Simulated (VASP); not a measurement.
# KTaO3 (Pm-3m) in VASP: a series of runs

KTaO3 is run at these levels: r2SCAN; tasks: dielectric tensor.

Everything below comes from runs of VASP 6.6.1. Logs are shortened: lines on timing, memory, paths and dates and some standing lists are left out, and cuts for length are marked.

**1. The cell of the first run**

It takes space group Pm-3m (No. 221, cubic). Conventional cell: a = 4.150 Å, b = 4.150 Å, c = 4.150 Å, α = 90.00°, β = 90.00°, γ = 90.00°. Within 3.9 Å of K (site symmetry m-3m) lie 12 O at 2.93 Å and 8 Ta at 3.59 Å. Within 2.7 Å of Ta (site symmetry m-3m) lie 6 O at 2.07 Å. O (site symmetry 4/mmm) has 2 Ta at 2.07 Å within 2.7 Å.

**2. Dielectric tensor, r2SCAN (strain +4.0%)**

Input file INCAR:

```
PREC = Accurate
ENCUT = 520
EDIFF = 1E-8
ISMEAR = 0
SIGMA = 0.01
LREAL = False
LASPH = True
NELM = 100
ALGO = Normal
ISIF = 2
LWAVE = False
LCHARG = False
METAGGA = R2SCAN
LMIXTAU = True
LCALCEPS = True
```

Input file KPOINTS:

```
Automatic mesh
0
Gamma
  6 6 6
```

Input file POSCAR:

```
KTaO3
1.0
    4.1497363471      0.0000000000      0.0000000000
    0.0000000000      4.1497363471      0.0000000000
    0.0000000000      0.0000000000      4.1497363471
K Ta O
1 1 3
Direct
    0.0000000000      0.0000000000      0.0000000000
    0.5000000000      0.5000000000      0.5000000000
    0.5000000000      0.5000000000      0.0000000000
    0.5000000000      0.0000000000      0.5000000000
    0.0000000000      0.5000000000      0.5000000000
```

Potentials or basis: VASP PAW PBE potentials, release 64 (K_sv, Ta_pv, O).

Started as:

```
cat potpaw_PBE.64/K_sv/POTCAR potpaw_PBE.64/Ta_pv/POTCAR potpaw_PBE.64/O/POTCAR > POTCAR
mpirun -np 1 vasp_std > vasp.out
```

OUTCAR:

```text
PREC = Accurate
   ENCUT = 520
   EDIFF = 1E-8
   ISMEAR = 0
   LREAL = False
   LASPH = True
   NELM = 100
   ISIF = 2
   METAGGA = R2SCAN

 ion  position               nearest neighbor table
   1  0.000  0.000  0.000-   2 3.59   2 3.59   2 3.59   2 3.59   2 3.59   2 3.59   2 3.59   2 3.59

   2  0.500  0.500  0.500-   3 2.07   4 2.07   5 2.07   3 2.07   4 2.07   5 2.07   1 3.59   1 3.59
                             1 3.59   1 3.59   1 3.59   1 3.59   1 3.59   1 3.59
   3  0.500  0.500  0.000-   2 2.07   2 2.07
   4  0.500  0.000  0.500-   2 2.07   2 2.07
   5  0.000  0.500  0.500-   2 2.07   2 2.07

  LATTYP: Found a simple cubic cell.
 ALAT       =     4.1497363471

  Lattice vectors:

 A1 = (   4.1497363471,   0.0000000000,   0.0000000000)
 A2 = (   0.0000000000,   4.1497363471,   0.0000000000)
 A3 = (   0.0000000000,   0.0000000000,   4.1497363471)

Analysis of symmetry for initial positions (statically):
=====================================================================
 Subroutine PRICEL returns:
 Original cell was already a primitive cell.

 Routine SETGRP: Setting up the symmetry group for a
 simple cubic supercell.

 Subroutine GETGRP returns: Found 48 space group operations
 (whereof 48 operations were pure point group operations)
 out of a pool of 48 trial point group operations.

The static configuration has the point symmetry O_h .

Analysis of symmetry for dynamics (positions and initial velocities):
=====================================================================
 Subroutine PRICEL returns:
 Original cell was already a primitive cell.

 Routine SETGRP: Setting up the symmetry group for a
 simple cubic supercell.

 Subroutine GETGRP returns: Found 48 space group operations
 (whereof 48 operations were pure point group operations)
 out of a pool of 48 trial point group operations.

The dynamic configuration has the point symmetry O_h .

 Subroutine INISYM returns: Found 48 space group operations
 (whereof 48 operations are pure point group operations),
 and found     1 'primitive' translations

----------------------------------------------------------------------------------------

                                     Primitive cell

  volume of cell :      71.4598

  direct lattice vectors                    reciprocal lattice vectors
     4.149736347  0.000000000  0.000000000     0.240979165  0.000000000  0.000000000
     0.000000000  4.149736347  0.000000000     0.000000000  0.240979165  0.000000000
     0.000000000  0.000000000  4.149736347     0.000000000  0.000000000  0.240979165

  length of vectors
     4.149736347  4.149736347  4.149736347     0.240979165  0.240979165  0.240979165

  position of ions in fractional coordinates (direct lattice)
     0.000000000  0.000000000  0.000000000
     0.500000000  0.500000000  0.500000000
     0.500000000  0.500000000  0.000000000
     0.500000000  0.000000000  0.500000000
     0.000000000  0.500000000  0.500000000

  ion indices of the primitive-cell ions
   primitive index   ion index
                 1           1
                 2           2
                 3           3
                 4           4
                 5           5

----------------------------------------------------------------------------------------

 KPOINTS: Automatic mesh

Automatic generation of k-mesh.
 Grid dimensions read from file:
 generate k-points for:    6    6    6

 Generating k-lattice:

  Cartesian coordinates                     Fractional coordinates (reciprocal lattice)
     0.040163194  0.000000000  0.000000000     0.166666667  0.000000000  0.000000000
     0.000000000  0.040163194  0.000000000     0.000000000  0.166666667  0.000000000
     0.000000000  0.000000000  0.040163194     0.000000000  0.000000000  0.166666667

  Length of vectors
     0.040163194  0.040163194  0.040163194

  Shift w.r.t. Gamma in fractional coordinates (k-lattice)
     0.000000000  0.000000000  0.000000000

 Subroutine IBZKPT returns following result:
 ===========================================

 Found     20 irreducible k-points:

 Following reciprocal coordinates:
            Coordinates               Weight
  0.000000  0.000000  0.000000      1.000000
  0.166667  0.000000  0.000000      6.000000
  0.333333  0.000000  0.000000      6.000000
  0.500000  0.000000  0.000000      3.000000
  0.166667  0.166667  0.000000     12.000000
  0.333333  0.166667  0.000000     24.000000
[... 12 lines left out ...]
  0.500000  0.500000  0.333333      6.000000
  0.500000  0.500000  0.500000      1.000000
   k-points           NKPTS =     20   k-points in BZ     NKDIM =     20   number of bands    NBANDS=     23
   number of dos      NEDOS =    301   number of ions     NIONS =      5
   total plane-waves  NPLWV =  32768
   dimension x,y,z NGX =    32 NGY =   32 NGZ =   32
   dimension x,y,z NGXF=    64 NGYF=   64 NGZF=   64
   ions per type =               1   1   3
   NGX,Y,Z   is equivalent  to a cutoff of  12.82, 12.82, 12.82 a.u.
   NGXF,Y,Z  is equivalent  to a cutoff of  25.64, 25.64, 25.64 a.u.
 SYSTEM =  unknown system
   PREC   = accura    normal or accurate (medium, high low for compatibility)
   ISTART =      0    job   : 0-new  1-cont  2-samecut
   ICHARG =      2    charge: 1-file 2-atom 10-const
   ISPIN  =      1    spin polarized calculation?
   LNONCOLLINEAR =      F non collinear calculations
   LSORBIT =      F    spin-orbit coupling
   LASPH  =      T    aspherical Exc in radial PAW
   ENCUT  =  520.0 eV  38.22 Ry    6.18 a.u.   7.72  7.72  7.72*2*pi/ulx,y,z
   NELM   =    100;   NELMIN=  2; NELMDL= -5     # of ELM steps
   EDIFF  = 0.1E-07   stopping-criterion for ELM
   LREAL  =      F    real-space projection
   EDIFFG = 0.1E-06   stopping-criterion for IOM
   NSW    =      0    number of steps for IOM
   IBRION =     -1    ionic relax: 0-MD 1-quasi-New 2-CG
   NFREE  =      0    steps in history (QN), initial steepest desc. (CG)
   ISIF   =      2    stress and relaxation
   ISYM   =      2    0-nonsym 1-usesym 2-fastsym
   POTIM  = 0.5000    time-step for ionic-motion
   TEBEG  =    0.0;   TEEND  =   0.0 temperature during run
   PSTRESS=    0.0 pullay stress
   NELECT =      38.0000    total number of electrons
   NUPDOWN=      -1.0000    fix difference up-down
   EMIN   =  10.00;   EMAX   =-10.00  energy-range for DOS
   EFERMI =   0.00;   METHOD = LEGACY
   ISMEAR =     0;   SIGMA  =   0.01  broadening in eV -4-tet -1-fermi 0-gaus
   EFERMI_NEDOS =   21; number of points for ismear=-14 and -15
   IALGO  =     38    algorithm
   IMIX   =      4    mixing-type and parameters
     AMIX     =   0.40;   BMIX     =  1.00
     AMIX_MAG =   1.60;   BMIX_MAG =  1.00
  volume/ion in A,a.u.               =      14.29        96.45
  Fermi-wavevector in a.u.,A,eV,Ry     =   1.326322  2.506384 23.934405  1.759129
  Thomas-Fermi vector in A             =   2.455717
   LORBIT       =      0    0 simple, 1 ext, 2 COOP (PROOUT), +10 PAW based schemes
   METAGGA = R2SCAN    functional components
   LHFCALC =     F    Hartree Fock is set to
   AEXX    =    0.0000 exact exchange contribution
   IVDW    =     0    specifies the selected vdW correction
   LEPSILON=     F    determine dielectric tensor
   LRPA    =     F    only Hartree local field effects (RPA)
   LRPA       =     F
 non-spin polarized calculation
 Gauss-broadening in eV      SIGMA  =   0.01
  energy-cutoff  :      520.00
  volume of cell :       71.46
 maximum number of plane-waves:      1956
 NGX is ok and might be reduce to    32

 number of electron      38.0000017 magnetization

 Free energy of the ion-electron system (eV)
  ---------------------------------------------------
  ext. energy  EPLUGINS =         0.00000000
  ---------------------------------------------------
  free energy    TOTEN  =       -86.72637236 eV

  energy without entropy =      -86.72637236  energy(sigma->0) =      -86.72637236

 E-fermi :   0.7673     XC(G=0): -10.8988

 val. band max:        0.6505934328   @ k =   0.5000   0.5000   0.5000
 cond. band min:   10000.0000000000   @ k =   0.0000   0.0000   0.0000
 fundamental gap:   9999.3494065672
 Fermi energy:         0.7673314505

 k-point     1 :       0.0000    0.0000    0.0000
  band No.  band energies     occupation
      1     -35.2141      2.00000
      2     -35.2141      2.00000
      3     -35.2141      2.00000
      4     -27.9190      2.00000
      5     -17.4740      2.00000
      6     -16.8505      2.00000
[... 15 lines left out ...]
     22   10000.0000      0.00000
     23   10000.0000      0.00000

 k-point     2 :       0.1667    0.0000    0.0000
  band No.  band energies     occupation
      1     -35.2279      2.00000
      2     -35.2137      2.00000
      3     -35.2137      2.00000
      4     -27.9156      2.00000
      5     -17.4095      2.00000
      6     -16.8469      2.00000
[... 15 lines left out ...]
     22   10000.0000      0.00000
     23   10000.0000      0.00000

 k-point     3 :       0.3333    0.0000    0.0000
  band No.  band energies     occupation
      1     -35.2552      2.00000
      2     -35.2128      2.00000
      3     -35.2128      2.00000
      4     -27.9088      2.00000
      5     -17.3481      2.00000
      6     -16.8397      2.00000
[... 15 lines left out ...]
     22   10000.0000      0.00000
     23   10000.0000      0.00000
[... 495 lines left out ...]
 k-point    23 :       0.0000    0.0000    0.5000
  band No.  band energies     occupation
      1     -35.2688      2.00000
      2     -35.2123      2.00000
      3     -35.2123      2.00000
      4     -27.9054      2.00000
      5     -17.3383      2.00000
      6     -16.8362      2.00000
[... 15 lines left out ...]
     22   10000.0000      0.00000
     23   10000.0000      0.00000

 k-point    24 :       0.0000    0.1667    0.1667
  band No.  band energies     occupation
      1     -35.2275      2.00000
      2     -35.2273      2.00000
      3     -35.2132      2.00000
      4     -27.9125      2.00000
      5     -17.3288      2.00000
      6     -16.7819      2.00000
[... 15 lines left out ...]
     22   10000.0000      0.00000
     23   10000.0000      0.00000

 [... further k-points ...]

------------------------ aborting loop because EDIFF is reached ----------------------------------------

            Ionic dipole moment: p[ion]=(   -47.72197   -47.72197   -47.72197 ) |e| Angst

 Total electronic dipole moment: p[elc]=(    -4.14974    -4.14974     4.16621 ) |e| Angst

 MACROSCOPIC STATIC DIELECTRIC TENSOR (including local field effects)
 ------------------------------------------------------
           5.170521     0.000000    -0.000000
           0.000000     5.170521    -0.000000
          -0.000000    -0.000000     5.170521
 ------------------------------------------------------

 PIEZOELECTRIC TENSOR (including local field effects) (e Angst)
          XX          YY          ZZ          XY          YZ          ZX
  --------------------------------------------------------------------------------
  x     0.00000     0.00000     0.00000     0.00000     0.00000     0.00000
  y     0.00000     0.00000     0.00000     0.00000     0.00000     0.00000
  z     0.00000     0.00000     0.00000     0.00000     0.00000     0.00000

 PIEZOELECTRIC TENSOR (including local field effects) (C/m^2)
          XX          YY          ZZ          XY          YZ          ZX
  --------------------------------------------------------------------------------
  x     0.00000     0.00000     0.00000     0.00000     0.00000     0.00000
  y     0.00000     0.00000     0.00000     0.00000     0.00000     0.00000
  z     0.00000     0.00000     0.00000     0.00000     0.00000     0.00000

 BORN EFFECTIVE CHARGES (including local field effects) (in |e|, cummulative output)
 ---------------------------------------------------------------------------------
 ion    1
    1     1.12516     0.00000    -0.00000
    2     0.00000     1.12516    -0.00000
    3    -0.00000    -0.00000     1.12516
 ion    2
    1     8.74534     0.00000    -0.00000
    2    -0.00000     8.74534    -0.00000
    3     0.00000    -0.00000     8.74534
 ion    3
    1    -1.61875    -0.00000    -0.00000
    2     0.00000    -1.61875    -0.00000
    3    -0.00000    -0.00000    -6.63300
 ion    4
    1    -1.61875     0.00000     0.00000
    2     0.00000    -6.63300     0.00000
    3    -0.00000     0.00000    -1.61875
 ion    5
    1    -6.63300     0.00000    -0.00000
    2     0.00000    -1.61875    -0.00000
    3     0.00000     0.00000    -1.61875

  FORCE on cell =-STRESS in cart. coord.  units (eV):
  Direction    XX          YY          ZZ          XY          YZ          ZX
  --------------------------------------------------------------------------------------
  -------------------------------------------------------------------------------------
  Total       -8.2222282     -8.2222282     -8.2222282     -0.0000000     -0.0000000      0.0000000
  in kB     -184.3480687   -184.3480687   -184.3480687     -0.0000000     -0.0000000      0.0000000
  external PRESSURE =    -184.3480687 kB  Pullay stress =       0.0000000 kB

 VOLUME and BASIS-vectors are now :
 -----------------------------------------------------------------------------
  energy-cutoff  :      520.00
  volume of cell :       71.46
      direct lattice vectors                 reciprocal lattice vectors
     4.149736347  0.000000000  0.000000000     0.240979165  0.000000000  0.000000000
     0.000000000  4.149736347  0.000000000     0.000000000  0.240979165  0.000000000
     0.000000000  0.000000000  4.149736347     0.000000000  0.000000000  0.240979165

 POSITION                                       TOTAL-FORCE (eV/Angst)
 -----------------------------------------------------------------------------------
      0.00000      0.00000      0.00000         0.000000      0.000000      0.000000
      2.07487      2.07487      2.07487         0.000000      0.000000      0.000000
      2.07487      2.07487      0.00000         0.000000      0.000000      0.000000
      2.07487      0.00000      2.07487         0.000000      0.000000      0.000000
      0.00000      2.07487      2.07487         0.000000      0.000000      0.000000
 -----------------------------------------------------------------------------------
    total drift:                                0.000000     -0.000000     -0.000000

  FREE ENERGIE OF THE ION-ELECTRON SYSTEM (eV)
  ---------------------------------------------------
  free  energy   TOTEN  =       -86.7263723582 eV

  energy  without entropy=      -86.7263723582  energy(sigma->0) =      -86.72637236
```

Run time: 48 min. Hardware: 1 thread of AMD EPYC 9R45 (Zen 5), shared host; peak memory 0.39 GiB.

Results:

```yaml
Band_gap_on_the_k_mesh: 2.28 eV (least direct gap 2.94 eV)
Electronic_dielectric_tensor_diagonal: 5.17
Born_charges_mean_of_the_diagonal: K +1.13; Ta +8.75; O -3.29 e
```

Electronic dielectric tensor:
```
5.17 0.00 0.00
0.00 5.17 0.00
0.00 0.00 5.17
```

Born effective charge tensors (e):
atom 1, K
```
1.13 0.00 0.00
0.00 1.13 0.00
0.00 0.00 1.13
```
atom 2, Ta
```
8.75 0.00 0.00
0.00 8.75 0.00
0.00 0.00 8.75
```
atom 3, O
```
-1.62  0.00  0.00
 0.00 -1.62  0.00
 0.00  0.00 -6.63
```
atom 4, O
```
-1.62  0.00  0.00
 0.00 -6.63  0.00
 0.00  0.00 -1.62
```
atom 5, O
```
-6.63  0.00  0.00
 0.00 -1.62  0.00
 0.00  0.00 -1.62
```

Dipole moments of the cell (e·Å, modulo the quantum; the electronic one includes what the last applied field induces): ionic -47.722, -47.722, -47.722; electronic -4.150, -4.150, 4.166

Caveat: the cell differs from its parent crystal (strain +4.0%); the PAW data sets were made with another functional, which shifts forces and pressure a little; spin-orbit coupling is left out, which moves the levels of the heavy elements. A k mesh can miss the band edges.

(Part 1 of 3 ends here.)

Where the log of VASP gives a gap of about 10000 eV, its empty bands hold a placeholder energy. The results here don't use that gap.

A field or a displacement lowers the symmetry, so a later listing in VASP's log can have more k points than the NKPTS at its start.

A closer look at the VASP input:

The output of one of the VASP runs behind these results (KTaO3, r2SCAN, 6×6×6 mesh) holds a warning:

```
One or more components of EFIELD_PEAD are too large for comfort. In
all probability, you are too near to the onset of Zener tunneling.
Possible SOLUTIONS:
) Choose a smaller electric field.
) Use a less dense grid of k-points.
```

The finite field is too strong for this gap and k mesh. Near the onset of Zener tunnelling the polarised state is no longer stable, and the response needn't be linear. A weaker field also needs a tight EDIFF, as the signal shrinks with it.

So the calculation was run again with this line in the INCAR, all else as before:

```
EFIELD_PEAD = 0.002 0.002 0.002
```

The warning no longer appears.

|  | first run | second run |
| --- | --- | --- |
| electronic dielectric constant, mean of the diagonal | 5.17 | 5.02 |
| largest Born charge in size, mean of the diagonal (e) | 8.75 | 8.43 |

With the change the largest Born charge falls by 0.32 e and the dielectric constant falls by 0.15 (2.9 %). The weaker field's signal is nearer the noise of the electronic convergence, so the difference is a guide to the uncertainty rather than a correction.

Both runs used VASP 6.6.1, the later one in a build with local bug fixes that don't change this comparison. The second took 25 min on one core of an Intel Xeon 6975P-C, on a shared host.
